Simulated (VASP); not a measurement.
Here is a VASP 6.6.1 calculation.

The input POSCAR:

```
HfS2
1.0
    3.6302959563      0.0000000000      0.0000000000
   -1.8151479781      3.1439285214      0.0000000000
    0.0000000000      0.0000000000      5.8783581538
Hf S
1 2
Direct
    0.0000000000      0.0000000000      0.0000000000
    0.3333333333      0.6666666667      0.2446279711
    0.6666666667      0.3333333333      0.7553720289
```

INCAR.step1

```
SYSTEM = HfS2
PREC = Accurate
ENCUT = 500
EDIFF = 1E-8
ISMEAR = 0
SIGMA = 0.01
LREAL = .False.
LASPH = .True.
NELM = 60
ALGO = Normal
LWAVE = .True.
LCHARG = .False.
```

Contents of INCAR.step2:

```
SYSTEM = HfS2
PREC = Accurate
ENCUT = 500
EDIFF = 1E-8
ISMEAR = 0
SIGMA = 0.01
LREAL = .False.
LASPH = .True.
NELM = 1
ALGO = Exact
LWAVE = .True.
LCHARG = .False.
NBANDS = 187
LOPTICS = .True.
ISTART = 1
```

Contents of INCAR.step3:

```
SYSTEM = HfS2
PREC = Accurate
ENCUT = 500
EDIFF = 1E-8
ISMEAR = 0
SIGMA = 0.01
LREAL = .False.
LASPH = .True.
ALGO = EVGW0
LWAVE = .False.
LCHARG = .False.
NELMGW = 1
NBANDS = 187
ENCUTGW = 60.0
NOMEGA = 48
PRECFOCK = Fast
ISTART = 1
NBANDSGW = 20
```

The input KPOINTS:

```
Automatic mesh
0
Gamma
  6 6 2
  0 0 0
```

Potentials or basis: VASP PAW LDA potentials, release 64 (Hf_sv_GW, S_GW).

Launch:

```console
$ cat potpaw_LDA.64/Hf_sv_GW/POTCAR potpaw_LDA.64/S_GW/POTCAR > POTCAR
$ cp INCAR.step1 INCAR
$ mpirun -np 1 vasp_std > vasp.out
$ cp INCAR.step2 INCAR
$ mpirun -np 1 vasp_std > vasp.out
$ cp INCAR.step3 INCAR
$ mpirun -np 1 vasp_std > vasp.out
```

Question: What does it give for the quasiparticle gap?

Answer: 1.92 eV.

Question: What does it give for the least direct quasiparticle gap?

Answer: 2.88 eV.

Question: Estimate the least direct gap of the starting levels on the mesh.

Answer: 1.75 eV.

Question: Estimate the band gap of the starting levels on the mesh.

Answer: 0.88 eV.

Caveat: the k points lie up to 0.53 Å⁻¹ apart; screening cutoff and mesh are small and nothing is extrapolated, so the quasiparticle values aren't converged; spin-orbit coupling is left out, which moves the levels of the heavy elements.

Timing: the VASP run behind this (3 atoms in its input) took 26 min (wall time) on one MPI rank of AMD EPYC 7R43 (Zen 3). The host was shared, so the time is rough.

Follow-up:

The output of the VASP run above holds a warning:

```
Automatic setting of frequency mesh for GW failed. Frequency mesh
properly not suitable for determining QP energies. Consider
increasing number of kpoints.
```

The frequency grid, with NOMEGA = 48 and OMEGAMAX left to VASP, is too coarse for a Kohn–Sham gap of 0.88 eV. By default VASP stretches the grid to reach the deepest valence level, and Hf_sv_GW holds deep semicore states, so few points are left for the transitions near the gap. The warning speaks of k-points, but it appears when OMEGAMAX/NOMEGA is more than about half the Kohn–Sham gap, and a denser frequency grid ends it on the same k mesh.

So the calculation was run again with these lines in the INCAR, all else as before:

```
NOMEGA = 96
OMEGAMAX = 30
```

The warning no longer appears. A third run, with NOMEGA = 192, tests whether that is enough.

|  | first run | second run | third run |
| --- | --- | --- | --- |
| quasiparticle gap (eV) | 1.92 | 1.72 | 1.70 |
| least direct quasiparticle gap (eV) | 2.88 | 2.66 | 2.64 |

The coarse grid made the gap 0.20 eV wider than the second run's. Refining further moves it by only 0.02 eV, so about 1.70 eV is the value to keep from these settings. The k mesh, the bands and the response cutoff are unchanged, so this says nothing about their convergence.

All runs used VASP 6.6.1, the later ones in a build with local bug fixes that don't change this comparison. The second took 13 min on one core of an Intel Xeon 6975P-C, on a shared host.
